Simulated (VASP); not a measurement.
# Quasiparticle energies of HgS (Metacinnabar) in VASP, part 2 of 7

Aim: the quasiparticle gap of HgS (Metacinnabar), and what it costs to get it. The cell is of the zinc-blende type, one of the forms listed for this formula, which need not be the common one. The start is a cell from a database of measured crystal structures.

VASP 6.6.1, plane waves and PAW; the level of theory is named at each step.

So far. Step 2 (Ground state): Of the bands kept, 1 crosses the Fermi level on this path. Step 3 (Orbitals for a start with a gap): The run ends at a pressure of -2.18 GPa.

### Step 4. A start with a gap

This step: HSE06; plane waves and PAW (Hg_sv_GW, S_GW) (VASP 6.6.1).

The start has no gap on this mesh, and GW would treat it as a metal, so HSE06 supplies the orbitals. A small SIGMA keeps every occupation at zero or full.

INCAR

```
SYSTEM = HgS
PREC = Accurate
ENCUT = 330
EDIFF = 1E-08
NELM = 100
ISMEAR = 0
SIGMA = 0.01
LREAL = .FALSE.
ALGO = Normal
LHFCALC = .TRUE.
AEXX = 0.25
GGA = PE
HFSCREEN = 0.2
LASPH = .TRUE.
NBANDS = 19
PRECFOCK = Fast
LORBIT = 11
LWAVE = .TRUE.
LCHARG = .FALSE.
KPAR = 4
```

POSCAR

```
HgS
1.0
    0.0000000000      2.9258500000      2.9258500000
    2.9258500000      0.0000000000      2.9258500000
    2.9258500000      2.9258500000      0.0000000000
Hg S
1 1
Direct
    0.0000000000      0.0000000000      0.0000000000
    0.7500000000      0.7500000000      0.7500000000
```

KPOINTS

```
Automatic mesh
0
Gamma
6 6 6
0 0 0
```

The projector-augmented-wave data sets are Hg_sv_GW and S_GW (LDA family, release 64).

The run starts from files that an earlier step left in the folder.

Started as:

```console
$ mpirun -np 4 vasp_std
```

Output:

```text
[banner, memory and clock lines left out]
running    4 mpi-ranks, on    1 nodes
 distrk:  each k-point on    1 cores,    4 groups
 distr:  one band on    1 cores,    1 groups

 POSCAR found type information on POSCAR HgS
 POSCAR found :  2 types and       2 ions
|                                                                             |
|               ----> ADVICE to this user running VASP <----                  |
|                                                                             |
|     You enforced a specific xc type in the INCAR file but a different       |
|     [... a line on the potential file left out ...]
|     I HOPE YOU KNOW WHAT YOU ARE DOING!                                     |
|                                                                             |

 LDA part: xc-table for (Slater+PW92), standard interpolation
 found WAVECAR, reading the header
 POSCAR, INCAR and KPOINTS ok, starting setup
 FFT: planning ... GRIDC
 FFT: planning ... GRID_SOFT
 FFT: planning ... GRID
 reading WAVECAR
 the WAVECAR file was read successfully
 initial charge from wavefunction
 entering main loop
       N       E                     dE             d eps       ncg     rms          rms(c)
DAV:   1    -0.586378537404E+01   -0.58638E+01   -0.15568E+00   927   0.149E+01    0.254E+00
DAV:   2    -0.584184325757E+01    0.21942E-01   -0.94538E-02   876   0.488E+00    0.179E+00
DAV:   3    -0.583388382407E+01    0.79594E-02   -0.27679E-02   954   0.235E+00    0.870E-01
DAV:   4    -0.583335079444E+01    0.53303E-03   -0.34254E-03   891   0.521E-01    0.332E-01
DAV:   5    -0.583327188862E+01    0.78906E-04   -0.42115E-04   723   0.118E-01    0.136E-01
DAV:   6    -0.583322923331E+01    0.42655E-04   -0.40807E-05   706   0.489E-02    0.746E-02
DAV:   7    -0.583321269909E+01    0.16534E-04   -0.12670E-05   689   0.273E-02    0.438E-02
DAV:   8    -0.583320922630E+01    0.34728E-05   -0.71141E-06   804   0.177E-02    0.252E-02
DAV:   9    -0.583320915530E+01    0.71002E-07   -0.21808E-06   789   0.102E-02    0.144E-02
DAV:  10    -0.583320968611E+01   -0.53082E-06   -0.94529E-07   766   0.659E-03    0.837E-03
DAV:  11    -0.583321015121E+01   -0.46510E-06   -0.44844E-07   768   0.436E-03    0.521E-03
DAV:  12    -0.583321039148E+01   -0.24027E-06   -0.21494E-07   742   0.294E-03    0.349E-03
DAV:  13    -0.583321049633E+01   -0.10485E-06   -0.97171E-08   749   0.195E-03    0.239E-03
DAV:  14    -0.583321053576E+01   -0.39423E-07   -0.46208E-08   676   0.132E-03    0.166E-03
DAV:  15    -0.583321054724E+01   -0.11481E-07   -0.22117E-08   595   0.900E-04    0.116E-03
DAV:  16    -0.583321054334E+01    0.38945E-08   -0.11580E-08   537   0.667E-04
   1 F= -.58332105E+01 E0= -.58332105E+01  d E =-.354256-125
 writing wavefunctions
```

It took 4.9 min on 4 MPI ranks of Intel Xeon 6975P-C (Granite Rapids), shared host; peak memory 1 GiB; 20 min of CPU time.

Parts of OUTCAR (step 4):

```text
The static configuration has the point symmetry T_d .

 Found     16 irreducible k-points:

   k-points           NKPTS =     16   k-points in BZ     NKDIM =    216   number of bands    NBANDS=     19

   NELECT =      26.0000    total number of electrons

  exchange ACFDT corr.  =         0.00000000  see jH, gK, PRB 81, 115126

 E-fermi :   3.2732

 k-point     1 :       0.0000    0.0000    0.0000
  band No.  band energies     occupation
    ...
      9      -4.0648      2.00000
     10      -4.0648      2.00000
     11       3.1059      2.00000
     12       3.1059      2.00000
     13       3.1062      2.00000
     14       3.5378      0.00000
     15      10.2363      0.00000
     16      10.2363      0.00000
     17      10.2375      0.00000
     18      14.2791      0.00000
    ...

 k-point     2 :       0.1667    0.0000    0.0000
  band No.  band energies     occupation
    ...
      9      -4.0673      2.00000
     10      -4.0671      2.00000
     11       1.1444      2.00000
     12       2.8285      2.00000
     13       2.8288      2.00000
     14       4.9862      0.00000
     15       9.6859      0.00000
     16      10.6132      0.00000
     17      10.6142      0.00000
     18      15.0174      0.00000
    ...

 POSITION                                       TOTAL-FORCE (eV/Angst)
 -----------------------------------------------------------------------------------
      0.00000      0.00000      0.00000        -0.000000     -0.000000     -0.000000
      4.38877      4.38877      4.38877         0.000000      0.000000      0.000000
 -----------------------------------------------------------------------------------
    total drift:                               -0.000570     -0.000446     -0.000413

  FREE ENERGIE OF THE ION-ELECTRON SYSTEM (eV)
  ---------------------------------------------------
  free  energy   TOTEN  =        -5.8332105433 eV

  energy  without entropy=       -5.8332105433  energy(sigma->0) =       -5.83321054

 total charge
# of ion       s       p       d       f       tot
--------------------------------------------------
    1        2.410   6.561   9.005   0.016  17.992
    2        1.326   2.334   0.034   0.000   3.694
--------------------------------------------------
tot          3.735   8.896   9.040   0.016  21.686

[... 7 parts as in an earlier step ...]

[... 5 further parts left out ...]
```

The gap is read on the k-mesh alone, so it is an upper bound where the band edges lie off the mesh, and a coarse mesh can show a gap where there is none. The PAW data sets were made with LDA, a small mismatch for this functional.

This step gave:

| Property | Result |
| --- | --- |
| free energy (TOTEN) | -5.833 eV |
| Fermi energy | 3.273 eV |
| gap on the k-mesh | 0.4316 eV |
| least direct gap on the k-mesh | 0.4316 eV |

### Step 5. Empty bands

The next step needs empty bands that the ground-state run didn't converge, so the Hamiltonian is diagonalised exactly for NBANDS bands, in a single step. LOPTICS writes the k-derivatives of the orbitals (WAVEDER), which give the long-wavelength limit of the screening.

INCAR

```
SYSTEM = HgS
PREC = Accurate
ENCUT = 330
ISMEAR = 0
SIGMA = 0.01
LREAL = .FALSE.
LHFCALC = .TRUE.
AEXX = 0.25
GGA = PE
HFSCREEN = 0.2
LASPH = .TRUE.
NBANDS = 276
PRECFOCK = Fast
ALGO = Exact
NELM = 1
LWAVE = .TRUE.
LCHARG = .FALSE.
LOPTICS = .TRUE.
NEDOS = 1000
CSHIFT = 0.1
```

POSCAR is that of step 4.

KPOINTS is that of step 4.

The WAVECAR or CHGCAR of an earlier step is read.

Started as:

```console
$ mpirun -np 4 vasp_std
```

Output:

```text
[banner, memory and clock lines left out]
running    4 mpi-ranks, on    1 nodes
 distrk:  each k-point on    4 cores,    1 groups
 distr:  one band on    1 cores,    4 groups

 POSCAR found type information on POSCAR HgS
 POSCAR found :  2 types and       2 ions
 [... a notice as in an earlier step ...]

 LDA part: xc-table for (Slater+PW92), standard interpolation
 found WAVECAR, reading the header
  number of bands has changed, file:    19 present:   276
  trying to continue reading WAVECAR, but it might fail
 POSCAR, INCAR and KPOINTS ok, starting setup
 FFT: planning ... GRIDC
 FFT: planning ... GRID_SOFT
 FFT: planning ... GRID
 reading WAVECAR
 random initialization beyond band           19
 the WAVECAR file was read successfully
 initial charge from wavefunction
 entering main loop
       N       E                     dE             d eps       ncg     rms          rms(c)
DIA:   1    -0.583321051407E+01   -0.58332E+01    0.00000E+00     0   0.000E+00
   1 F= -.58332105E+01 E0= -.58332105E+01  d E =-.145112-116
 writing wavefunctions
 optical routines
 imaginary and real dielectric function
 recalculating local potential from charge density
 direction            1
 direction            2
 direction            3
```

Elapsed: 16 min, on 4 MPI ranks; peak memory 1.3 GiB; 64 min of CPU time.

From OUTCAR (step 5):

```text
   k-points           NKPTS =     16   k-points in BZ     NKDIM =    216   number of bands    NBANDS=    276

   NELECT =      26.0000    total number of electrons

 E-fermi :   3.2673

 k-point     1 :       0.0000    0.0000    0.0000
  band No.  band energies     occupation
    ...
      9      -4.0646      2.00000
     10      -4.0646      2.00000
     11       3.1060      2.00000
     12       3.1060      2.00000
     13       3.1063      2.00000
     14       3.5379      0.00000
     15      10.2364      0.00000
     16      10.2364      0.00000
     17      10.2376      0.00000
     18      14.2794      0.00000
    ...

 POSITION                                       TOTAL-FORCE (eV/Angst)
 -----------------------------------------------------------------------------------
      0.00000      0.00000      0.00000        -0.000000     -0.000000      0.000000
      4.38877      4.38877      4.38877         0.000000      0.000000     -0.000000
 -----------------------------------------------------------------------------------
    total drift:                               -0.000568     -0.000446     -0.000412

  FREE ENERGIE OF THE ION-ELECTRON SYSTEM (eV)
  ---------------------------------------------------
  free  energy   TOTEN  =        -5.8332105141 eV

  energy  without entropy=       -5.8332105141  energy(sigma->0) =       -5.83321051

 plasma frequency squared (from intraband transitions) (eV^2)
  --------------------------------------------------------------------------------------
       0.000       0.000       0.000
       0.000       0.000      -0.000
       0.000      -0.000       0.000

[... 8 parts as in an earlier step ...]

[... 8 further parts left out ...]
```

WAVECAR now holds 276 bands for 26 electrons. Its independent-particle dielectric tensor has xx, yy, zz = 42.6, 42.6, 42.6 on this mesh. It isn't tested for convergence in mesh or bands and lacks local fields, and at a small direct gap a coarse mesh makes it too large, which overscreens the GW step.

[end of part 2 of 7]

[Lines on the potential files, build, host, timing and source positions are cut from VASP's logs without a mark.]

[Logs are printed without paths, hosts, clocks, repeated set-up lines and the standing remarks that a program may print on its own settings, such as how far it seeks lower states.]

[Hosts, paths, dates, database ids (printed as entryN), source tags and the programs' standing remarks are cut or masked in the printed files.]

[Pressures printed for these runs are not shown converged in the cutoff: they can be off by several GPa and have the wrong sign.]

[In band tables of VASP the shares of atoms and orbitals are scaled to a sum of 1 inside the atoms' spheres.]
